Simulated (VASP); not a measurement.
# Li2O: a GW gap and what it depends on, part 2 of 2

Aim: test the GW correction to the gap of Li2O. The starting structure is a measured crystal structure from the Crystallography Open Database. Cell and atoms stay as given.

VASP 6.6.1.

Results so far: G0W0 (response cutoff 100 eV, 4×4×4 mesh) 7.21 eV; G0W0 (response cutoff 160 eV, 4×4×4 mesh) 7.41 eV; G0W0 (response cutoff 240 eV, 4×4×4 mesh) 7.53 eV.

### 5. GW0 with iterated eigenvalues (response cutoff 160 eV, 4×4×4 mesh)

Level of this step: evGW0 on LDA; plane waves and PAW (O_GW, Li_GW) (VASP).

It reads the orbitals and their derivatives (WAVECAR and WAVEDER) of a run with the empty bands, which follows a ground-state run; neither is shown.

File INCAR:

```
SYSTEM = Li2O
PREC = Accurate
ENCUT = 440
ISMEAR = 0
SIGMA = 0.01
LREAL = .FALSE.
GGA = CA
NBANDS = 116
ALGO = EVGW0
NELMGW = 4
ENCUTGW = 160
NOMEGA = 40
PRECFOCK = Fast
NBANDSGW = 12
LWAVE = .FALSE.
LCHARG = .FALSE.
```

File POSCAR:

```
Li2O
1.0
    0.0000000000      2.3100000000      2.3100000000
    2.3100000000      0.0000000000      2.3100000000
    2.3100000000      2.3100000000      0.0000000000
O Li
1 2
Direct
    0.0000000000      0.0000000000      0.0000000000
    0.7500000000      0.7500000000      0.7500000000
    0.2500000000      0.2500000000      0.2500000000
```

File KPOINTS:

```
Automatic mesh
0
Gamma
4 4 4
0 0 0
```

The projector-augmented-wave data sets are O_GW and Li_GW (LDA family, release 64).

Command:

```sh
mpirun -np 4 vasp_std
```

The program printed:

```text
[banner, memory and clock lines left out]
running    4 mpi-ranks, on    1 nodes
[...]
[... a notice as in an earlier step ...]

 LDA part: xc-table for (Slater(with rela. corr.)+CA(PZ))
 , standard interpolation
 found WAVECAR, reading the header
 POSCAR, INCAR and KPOINTS ok, starting setup
[...]
reading WAVECAR
 the WAVECAR file was read successfully
 initial charge from wavefunction
 available memory per node:    148.01 GB, setting MAXMEM to    151557

 The Fermi energy was updated, please check that it is located mid-gap
 values below the HOMO (VB) or above the LUMO (CB) will cause erroneous energies
 E-fermi :   2.3567

 calculate exact exchange contribution
 the WAVEDER file was read successfully
energies w=
    0.000    0.000    1.227    0.000    2.446    0.000    3.652    0.000
    4.838    0.000    6.002    0.000    7.140    0.000    8.253    0.000
    9.342    0.000   10.409    0.000   11.456    0.000   12.489    0.000
[...]
total number of BLAS operations         39.93 Gflops
NQ=   4    0.2500    0.2500    0.0000,
|.........|.........|.........|.........|.........|.........|.........|.........
 performed        547000 updates of chi_q(r,r)
 total number of BLAS operations         59.98 Gflops
NQ=   5    0.5000    0.2500    0.0000,
|.........|.........|.........|.........|.........|.........|.........|.........
 performed        771000 updates of chi_q(r,r)
 total number of BLAS operations         82.90 Gflops
NQ=   6   -0.2500    0.2500    0.0000,
|.........|.........|.........|.........|.........|.........|.........|.........
 performed        967000 updates of chi_q(r,r)
 total number of BLAS operations        104.42 Gflops
NQ=   7    0.5000    0.5000    0.0000,
|.........|.........|.........|.........|.........|.........|.........|.........
 performed       1085000 updates of chi_q(r,r)
 total number of BLAS operations        117.19 Gflops
NQ=   8   -0.2500    0.5000    0.2500,
|.........|.........|.........|.........|.........|.........|.........|.........
 performed       1248000 updates of chi_q(r,r)
 total number of BLAS operations        132.41 Gflops
 resolving degeneracies of screened two electron integrals

 calculate QP shifts <psi_nk| G(iteration)W_0 |psi_nk>: iteration 4
 entering main loop
```

It took 75 s on 4 MPI ranks of AMD EPYC 7R43, shared host; peak memory 0.44 GiB.

OUTCAR, selected parts (step 5):

```text
 QP shifts <psi_nk| G(iteration)W_0 |psi_nk>: iteration 2
 k-point   1 :       0.0000    0.0000    0.0000
  band No. old QP-enery  QP-energies   sigma(KS)   T+V_ion+V_H  V^pw_x(r,r')   Z            occupation Imag(sigma)
      1     -17.6838     -18.3510     -22.0358       3.4156     -30.3205       0.7125       2.0000       1.4122
      2      -1.3568      -1.6339     -20.7562      19.0359     -24.5257       0.7625       2.0000       0.1947
      3      -1.3568      -1.6339     -20.7562      19.0359     -24.5257       0.7625       2.0000       0.1947
      4      -1.3568      -1.6339     -20.7562      19.0359     -24.5257       0.7625       2.0000       0.1947
      5       6.3862       6.5728      -8.2592      14.8719      -4.8119       0.8238       0.0000      -0.1290
      6      13.4748      13.7560      -6.4871      20.3025      -2.5109       0.8256       0.0000      -0.1584
      7      13.4748      13.7560      -6.4871      20.3025      -2.5109       0.8256       0.0000      -0.1584
      8      13.4748      13.7560      -6.4871      20.3025      -2.5109       0.8256       0.0000      -0.1584
    ...

 QP shifts <psi_nk| G(iteration)W_0 |psi_nk>: iteration 3
 k-point   1 :       0.0000    0.0000    0.0000
  band No. old QP-enery  QP-energies   sigma(KS)   T+V_ion+V_H  V^pw_x(r,r')   Z            occupation Imag(sigma)
      1     -18.3510     -18.5167     -21.9987       3.4156     -30.3205       0.7139       2.0000       1.4675
      2      -1.6339      -1.6928     -20.7467      19.0359     -24.5257       0.7655       2.0000       0.1952
      3      -1.6339      -1.6928     -20.7467      19.0359     -24.5257       0.7655       2.0000       0.1952
      4      -1.6339      -1.6928     -20.7467      19.0359     -24.5257       0.7655       2.0000       0.1952
      5       6.5728       6.6012      -8.2647      14.8719      -4.8119       0.8253       0.0000      -0.1297
      6      13.7560      13.7993      -6.4940      20.3025      -2.5109       0.8254       0.0000      -0.1588
      7      13.7560      13.7993      -6.4940      20.3025      -2.5109       0.8254       0.0000      -0.1588
      8      13.7560      13.7993      -6.4940      20.3025      -2.5109       0.8254       0.0000      -0.1588
    ...

 QP shifts <psi_nk| G(iteration)W_0 |psi_nk>: iteration 4
 k-point   1 :       0.0000    0.0000    0.0000
  band No. old QP-enery  QP-energies   sigma(KS)   T+V_ion+V_H  V^pw_x(r,r')   Z            occupation Imag(sigma)
      1     -18.5167     -18.5575     -21.9892       3.4156     -30.3205       0.7166       2.0000       1.4837
      2      -1.6928      -1.7054     -20.7451      19.0359     -24.5257       0.7645       2.0000       0.1953
      3      -1.6928      -1.7054     -20.7451      19.0359     -24.5257       0.7645       2.0000       0.1953
      4      -1.6928      -1.7054     -20.7451      19.0359     -24.5257       0.7645       2.0000       0.1953
      5       6.6012       6.6051      -8.2660      14.8719      -4.8119       0.8252       0.0000      -0.1300
      6      13.7993      13.8060      -6.4951      20.3025      -2.5109       0.8253       0.0000      -0.1589
      7      13.7993      13.8060      -6.4951      20.3025      -2.5109       0.8253       0.0000      -0.1589
      8      13.7993      13.8060      -6.4951      20.3025      -2.5109       0.8253       0.0000      -0.1589
    ...

[... 3 parts as in an earlier step ...]

[... 1 further part left out ...]
[key lines of the parts left out:]
E-fermi :   2.3567
```

GW0 with iterated eigenvalues (response cutoff 160 eV, 4×4×4 mesh): the quasiparticle gap on this mesh is 7.983 eV, +3.179 eV from the LDA gap on the same points, with 116 bands.

### 6. G0W0 (response cutoff 100 eV, 6×6×6 mesh)

It reads the orbitals and their derivatives (WAVECAR and WAVEDER) of a run with the empty bands, which follows a ground-state run; neither is shown.

Edit INCAR of step 5 so:

```diff
@@ -7,6 +7,6 @@
 GGA = CA
-NBANDS = 116
+NBANDS = 56
 ALGO = EVGW0
-NELMGW = 4
-ENCUTGW = 160
+NELMGW = 1
+ENCUTGW = 100
 NOMEGA = 40
```

POSCAR is that of step 5.

File KPOINTS:

```
Automatic mesh
0
Gamma
6 6 6
0 0 0
```

Command:

```sh
mpirun -np 4 vasp_std
```

The program printed:

```text
[banner, memory and clock lines left out]
running    4 mpi-ranks, on    1 nodes
[...]
[... a notice as in an earlier step ...]

 LDA part: xc-table for (Slater(with rela. corr.)+CA(PZ))
 , standard interpolation
 found WAVECAR, reading the header
 POSCAR, INCAR and KPOINTS ok, starting setup
[...]
reading WAVECAR
 the WAVECAR file was read successfully
 initial charge from wavefunction
 available memory per node:    150.52 GB, setting MAXMEM to    154127

 The Fermi energy was updated, please check that it is located mid-gap
 values below the HOMO (VB) or above the LUMO (CB) will cause erroneous energies
 E-fermi :   2.3543

 calculate exact exchange contribution
 the WAVEDER file was read successfully
energies w=
    0.000    0.000    0.826    0.000    1.648    0.000    2.460    0.000
    3.259    0.000    4.043    0.000    4.810    0.000    5.560    0.000
    6.294    0.000    7.012    0.000    7.718    0.000    8.414    0.000
[...]
total number of BLAS operations         71.63 Gflops
NQ=  12   -0.3333    0.3333    0.0000,
|.........|.........|.........|.........|.........|.........|.........|.........
 performed       3100000 updates of chi_q(r,r)
 total number of BLAS operations         77.64 Gflops
NQ=  13    0.5000    0.5000    0.0000,
|.........|.........|.........|.........|.........|.........|.........|.........
 performed       3251000 updates of chi_q(r,r)
 total number of BLAS operations         82.61 Gflops
NQ=  14    0.5000    0.3333    0.1667,
|.........|.........|.........|.........|.........|.........|.........|.........
 performed       3601000 updates of chi_q(r,r)
 total number of BLAS operations         91.41 Gflops
NQ=  15   -0.3333    0.3333    0.1667,
|.........|.........|.........|.........|.........|.........|.........|.........
 performed       3916000 updates of chi_q(r,r)
 total number of BLAS operations         99.33 Gflops
NQ=  16   -0.3333    0.5000    0.1667,
|.........|.........|.........|.........|.........|.........|.........|.........
 performed       4194000 updates of chi_q(r,r)
 total number of BLAS operations        105.81 Gflops
 resolving degeneracies of screened two electron integrals

 calculate QP shifts <psi_nk| G(iteration)W_0 |psi_nk>: iteration 1
 entering main loop
```

The job ended after 76 s (4 MPI ranks; peak memory 0.52 GiB).

Parts of OUTCAR (step 6):

```text
 QP shifts <psi_nk| G(iteration)W_0 |psi_nk>: iteration 1
 for sc-GW calculations column KS-energies equals QP-energies in previous step
 and V_xc(KS)=  KS-energies - (<T + V_ion + V_H > + <T+V_H+V_ion>^1  + <V_x>^1)
 k-point   1 :       0.0000    0.0000    0.0000
  band No.  KS-energies  QP-energies   sigma(KS)   V_xc(KS)     V^pw_x(r,r')   Z            occupation Imag(sigma)
      1     -15.2028     -17.5023     -21.8692     -18.6148     -30.3199       0.7066       2.0000       1.1435
      2      -0.0496      -1.1236     -20.4922     -19.0819     -24.4731       0.7615       2.0000       0.1132
      3      -0.0496      -1.1236     -20.4922     -19.0819     -24.4731       0.7615       2.0000       0.1132
      4      -0.0496      -1.1236     -20.4922     -19.0819     -24.4731       0.7615       2.0000       0.1132
      5       5.1932       6.3780      -8.2417      -9.6786      -4.8802       0.8246       0.0000      -0.0884
      6      11.5671      13.5460      -6.3516      -8.7356      -2.5318       0.8301       0.0000      -0.1016
      7      11.5671      13.5460      -6.3516      -8.7356      -2.5318       0.8301       0.0000      -0.1016
      8      11.5671      13.5460      -6.3516      -8.7356      -2.5318       0.8301       0.0000      -0.1016
    ...

[... 1 part as in an earlier step ...]

[... 2 further parts left out ...]
[key lines of the parts left out:]
E-fermi :   2.3543
```

G0W0 (response cutoff 100 eV, 6×6×6 mesh): the quasiparticle gap on this mesh is 7.200 eV, +2.392 eV from the LDA gap on the same points, with 56 bands.

### 7. The runs compared

| run | LDA gap on the mesh (eV) | GW gap (eV) | correction (eV) | bands |
| --- | --- | --- | --- | --- |
| G0W0 (response cutoff 100 eV, 4×4×4 mesh) | 4.804 | 7.214 | 2.41 | 56 |
| G0W0 (response cutoff 160 eV, 4×4×4 mesh) | 4.804 | 7.409 | 2.605 | 116 |
| G0W0 (response cutoff 240 eV, 4×4×4 mesh) | 4.804 | 7.534 | 2.73 | 212 |
| GW0 with iterated eigenvalues (response cutoff 160 eV, 4×4×4 mesh) | 4.804 | 7.983 | 3.179 | 116 |
| G0W0 (response cutoff 100 eV, 6×6×6 mesh) | 4.808 | 7.2 | 2.392 | 56 |

### 8. Outcome

| Item | Value |
| --- | --- |
| gap, G0W0 (response cutoff 100 eV, 4×4×4 mesh) | 7.214 eV |
| gap, G0W0 (response cutoff 160 eV, 4×4×4 mesh) | 7.409 eV |
| gap, G0W0 (response cutoff 240 eV, 4×4×4 mesh) | 7.534 eV |
| gap, GW0 with iterated eigenvalues (response cutoff 160 eV, 4×4×4 mesh) | 7.983 eV |
| gap, G0W0 (response cutoff 100 eV, 6×6×6 mesh) | 7.200 eV |

The correction to the LDA gap of Li2O is +2.410 eV at a response cutoff of 100 eV, +2.605 eV at a response cutoff of 160 eV, +2.730 eV at a response cutoff of 240 eV. The number of bands rises with the cutoff. On a 6×6×6 mesh in place of 4×4×4 the correction is +2.392 eV against +2.410 eV. The quasiparticle gap is indirect in all runs, and the LDA gap on the same mesh may lie between other points, in which case the correction mixes two transitions. Iterating the eigenvalues in G raises the gap by +0.574 eV. From a response cutoff of 160 to 240 eV the correction still moves by +0.125 eV, so cutoff and bands aren't shown to be converged. The LDA gap along the bands, from another run on this structure, is 4.795 eV. On the 4×4×4 mesh it is 4.804 eV, so this mesh comes close to the edges. On the 6×6×6 mesh it is 4.808 eV, so this mesh comes close to the edges. Further runs on this material are not shown.

### Going back to the frequency grid

The frequency grid of the run of step 5 drew no warning, which doesn't mean that it is fine enough. With NOMEGA = 40 and the range left to VASP, the grid reaches 290 eV, and near 10 eV its points lie 1.07 eV apart. Unless CSHIFT is set, fewer frequencies also mean a wider broadening of the response, and a wide broadening shifts the quasiparticle levels.

The rerun takes more frequencies, sets the end of the grid's dense part (OMEGAMAX), and fixes CSHIFT so that grid and broadening can be tested one at a time. After a fresh ground state and empty bands, the GW step runs with these changes:

```diff
-NOMEGA = 40
+NOMEGA = 384
+KPAR = 2
+MAXMEM = 1400
+OMEGAMAX = 30
+CSHIFT = 0.2
```

MAXMEM only caps each rank's memory and KPAR shares the k points among the ranks. Started by `mpirun -np 8 vasp_std`, it gives these band edges in OUTCAR:

```text
 k-point   1 :       0.0000    0.0000    0.0000
  band No. old QP-enery  QP-energies   sigma(KS)   T+V_ion+V_H  V^pw_x(r,r')   Z            occupation Imag(sigma)
    ...
      4      -1.6646      -1.6766     -20.7163      19.0359     -24.5257       0.7594       2.0000       0.0397
    ...
 k-point   7 :       0.5000    0.5000    0.0000
  band No. old QP-enery  QP-energies   sigma(KS)   T+V_ion+V_H  V^pw_x(r,r')   Z            occupation Imag(sigma)
    ...
      5       6.2482       6.2516      -6.8256      13.0778      -3.4224       0.8421       0.0000      -0.0332
```

One finer run alone wouldn't show convergence, so it is part of a series:

| run | NOMEGA | OMEGAMAX (eV) | CSHIFT (eV) | spacing near 10 eV (eV) | gap (eV) | wall time |
| --- | --- | --- | --- | --- | --- | --- |
| first run | 40 | default | default | 1.07 | 7.983 | 75 s |
| the same again | 40 | default | default | 1.07 | 7.983 | 24 s |
| test | 192 | 30 | 0.4 | 0.30 | 7.947 | 41 s |
| test | 192 | 30 | 0.2 | 0.30 | 7.934 | 35 s |
| rerun | 384 | 30 | 0.2 | 0.15 | 7.928 | 66 s |

Doubling the grid from 192 to 384 points moves the gap by 6 meV. Halving the broadening from 0.4 to 0.2 eV moves it by 13 meV. So the frequency integration is now good to about 0.02 eV. The first run was on 4 MPI ranks of AMD EPYC 7R43 (Zen 3), shared host. The new runs used another build of VASP 6.6.1, on 8 MPI ranks of AMD EPYC (Zen 4) in a virtual machine, shared host.

Each of these GW runs was repeated in this way:

| run | first gap (eV) | rerun (eV) | change (eV) | direct gap (eV) | NOMEGA | last doubling (eV) | wall time, on various hosts |
| --- | --- | --- | --- | --- | --- | --- | --- |
| G0W0 on LDA, 56 bands, ENCUTGW 100 eV, 4×4×4 mesh | 7.214 | 7.188 | -0.026 | 7.532 → 7.501 | 40 → 384 | -0.012 | 11 s (4 ranks) → 8.5 s (4 ranks) |
| G0W0 on LDA, 116 bands, ENCUTGW 160 eV, 4×4×4 mesh | 7.409 | 7.385 | -0.024 | 7.743 → 7.715 | 40 → 384 | -0.005 | 23 s (4 ranks) → 49 s (4 ranks) |
| evGW0 on LDA, 116 bands, ENCUTGW 160 eV, 4×4×4 mesh (step 5) | 7.983 | 7.928 | -0.055 | 8.311 → 8.259 | 40 → 384 | -0.006 | 75 s (4 ranks) → 66 s (8 ranks) |
| G0W0 on LDA, 212 bands, ENCUTGW 240 eV, 4×4×4 mesh | 7.534 | 7.535 | +0.001 | 7.854 → 7.847 | 40 → 384 | -0.009 | 38 s (4 ranks) → 42 s (8 ranks) |
| G0W0 on LDA, 56 bands, ENCUTGW 100 eV, 6×6×6 mesh (step 6) | 7.200 | 7.195 | -0.005 | 7.502 → 7.500 | 40 → 384 | -0.002 | 76 s (4 ranks) → 53 s (8 ranks) |

The gaps move by -0.05 to 0.00 eV, and the reruns' values replace the first ones. The error isn't the same in every run: differences between these gaps change by up to 0.06 eV, so comparisons between the runs should be read from the reruns too. Any other number above that rests on the quasiparticle levels is still that of the coarse grid. The reruns keep the bands, response cutoff and k mesh of the first, so they say nothing about convergence in those.

[Lines on the potential files, build, host, timing and source positions are cut from VASP's logs without a mark.]

[Logs are printed without paths, hosts, clocks, repeated set-up lines and the standing remarks that a program may print on its own settings, such as how far it seeks lower states.]

[Hosts, paths, dates, database ids (printed as entryN), source tags and the programs' standing remarks are cut or masked in the printed files.]
